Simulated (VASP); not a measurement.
MgBe2S3: single point with PBE

MgBe2S3:

```xyz
6
Lattice="3.8518 0.0000 0.0000 0.0000 3.8518 0.0000 0.0000 0.0000 8.4823" Properties=species:S:1:pos:R:3 pbc="T T T"
Mg    0.0000    0.0000    0.0000
Be    1.9259    0.0000    4.2412
Be    0.0000    1.9259    4.2412
S     1.9259    1.9259    7.3949
S     1.9259    1.9259    1.0874
S     1.9259    1.9259    4.2412
```

The cell was built from a structure type or drawn by symmetry, and may not be a known phase.

```json
{"Program": "VASP 6.6.1", "Task": "single point", "Functional": "PBE", "Potentials or basis": "VASP PAW PBE potentials, release 64 (Mg_sv, Be, S)", "Cutoff": "600 eV", "k mesh": "10 × 10 × 6", "Occupations": "gaussian, width 0.1 eV", "Spin": "no spin polarisation"}
```

```yaml
Pressure: -0.1 GPa
Largest_force: 0.086 eV/Å
Band_gap_on_the_k_mesh: zero (bands 16 and 17 overlap by 1.17 eV)
```

Forces on the atoms (eV/Å):
```
Mg   0.000  0.000  0.000
Be   0.000  0.000  0.000
Be   0.000  0.000  0.000
S    0.000  0.000  0.086
S    0.000  0.000 -0.086
S    0.000  0.000  0.000
```

Stress tensor (GPa, compression positive):
```
-0.06  0.00  0.00
 0.00 -0.06  0.00
 0.00  0.00 -0.27
```

Levels at points of the mesh, in eV from the Fermi level:
| k point | band 14 | band 15 | band 16 | band 17 | band 18 | band 19 |
| --- | --- | --- | --- | --- | --- | --- |
| (0.00, 0.00, 0.00) | -1.45 | -1.16 | -1.16 | -0.45 | 0.78 | 1.91 |
| (0.50, 0.00, 0.00) | -3.33 | -0.89 | 0.38 | 0.55 | 1.07 | 1.64 |
| (0.50, 0.50, 0.00) | -3.27 | -2.70 | -2.70 | -0.36 | 1.03 | 1.03 |
| (0.00, 0.00, 0.50) | -1.43 | -1.12 | -1.12 | -0.75 | 0.80 | 0.87 |
| (0.50, 0.00, 0.50) | -3.08 | -0.85 | -0.24 | 0.38 | 1.07 | 1.31 |
| (0.50, 0.50, 0.50) | -3.26 | -2.51 | -2.51 | -0.47 | 0.57 | 0.57 |

Wall time 110 s on 1 thread of Intel(R) Xeon(R) 6975P-C (Granite Rapids), on a shared host, peak memory 0.44 GiB.

Caveat: the cutoff is under 1.25 times the usual one of these potentials, so pressure, stress and relaxed cells hold a basis-set (Pulay) error.

Refining the calculation:

A setting needs another look in the VASP run above. ENCUT = 600 eV leaves little margin over the default cutoff (ENMAX) of the Mg_sv potential. An incomplete basis shows most in the stress, where it acts as a false pressure (Pulay stress), and so also in a relaxed cell. The usual choice for stresses is about 1.3 times the largest ENMAX.

The run was repeated with this line in the INCAR, all else as before:

```
ENCUT = 650
```

|  | first run | second run |
| --- | --- | --- |
| pressure (GPa) | -0.13 | -0.17 |
| largest force on an atom (eV/Å) | 0.086 | 0.086 |

Here the changes are small in absolute terms, which could only be known by checking.

Both runs used VASP 6.6.1, the later one in a build with local bug fixes that don't change this comparison. The second took 212 s on one core of an Intel Xeon 6975P-C, on a shared host.

The run was started with:

```sh
cat potpaw_PBE.64/Mg_sv/POTCAR potpaw_PBE.64/Be/POTCAR potpaw_PBE.64/S/POTCAR > POTCAR
mpirun -np 1 vasp_std > vasp.out
```
